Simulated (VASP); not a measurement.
The system is BaNd.

```
Ba Nd
1.0
     0.00000    3.28223    3.28223
     3.28223    0.00000    3.28223
     3.28223    3.28223    0.00000
Ba Nd
1 1
Direct
  0.50000 0.50000 0.50000
  0.00000 0.00000 0.00000
```

The cell was generated, and may not be a known phase.

```yaml
Program: VASP 6.6.1
Task: relaxation of cell and atoms
Functional: PBE
Potentials_or_basis: VASP PAW PBE potentials, release 64 (Ba_sv, Nd_3), 4f in core
Cutoff: 500 eV
k_mesh: 4 × 4 × 4
Occupations: gaussian, width 0.1 eV
Spin: no spin polarisation
```

At the start: pressure 7.1 GPa; volume 35.36 Å³/atom.

Q: How do energy, volume and symmetry change on relaxing?

A: Over 4 steps the energy falls by 197.1 meV/atom and the volume is 47.20 Å³/atom (+33.5 %); space group Fm-3m (No. 225, to 0.1 Å) before and after.

The path:
```tsv
step	energy change (eV)	largest force (eV/Å)	pressure (GPa)	volume (Å³)
1	0.0000	0.0000	7.05	70.72
2	-0.3730	0.0000	1.08	87.88
3	-0.3921	0.0000	0.33	92.28
4	-0.3942	0.0000	0.00	94.41
```

Final structure:
```xyz
2
Lattice="0.0000 3.6140 3.6140 3.6140 0.0000 3.6140 3.6140 3.6140 0.0000" Properties=species:S:1:pos:R:3 pbc="T T T"
Ba    3.6140    3.6140    3.6140
Nd    3.6140    0.0000    3.6140
```

Caveat: the k points lie up to 0.38 Å⁻¹ apart in the final cell; the volume moved by over 15 % at a fixed basis, so the end points are rough; the highest band isn't always empty, so the run may have too few bands.

Time and hardware: the PBE cell relaxation behind this (2 atoms in its input) needed 44 s of wall time on one MPI rank of Intel Xeon Platinum 8488C (Sapphire Rapids). Command: `mpirun -np 1 vasp_std > vasp.out`. The host was shared, so the time is rough.

Refining the calculation:

There is a warning in the output of the VASP run above:

```
Your highest band is occupied at some k-points! Unless you are
performing a calculation for an insulator or semiconductor, without
unoccupied bands, you have included TOO FEW BANDS!! Please increase
the parameter NBANDS in file INCAR to ensure that the highest band
is unoccupied at all k-points. It is always recommended to include
a few unoccupied bands to accelerate the convergence of
molecular-dynamics runs (even for insulators or semiconductors),
since the presence of unoccupied bands improves wavefunction
prediction and helps to suppress 'band-crossings'.
```

With 14 bands the highest one wasn't always empty. A run without an empty band can't tell whether further states should be occupied, and if they should, its results are off.

So the calculation was run again with this line in the INCAR, all else as before:

```
NBANDS = 20
```

The warning no longer appears.

|  | first run | second run |
| --- | --- | --- |
| relaxed volume per atom (Å³) | 47.20 | 47.20 |

Here the values hardly move, which could only be known by checking.

Both runs used VASP 6.6.1, the later one in a build with local bug fixes. The second took 28 s on one core of an Intel Xeon 6975P-C, on a shared host.
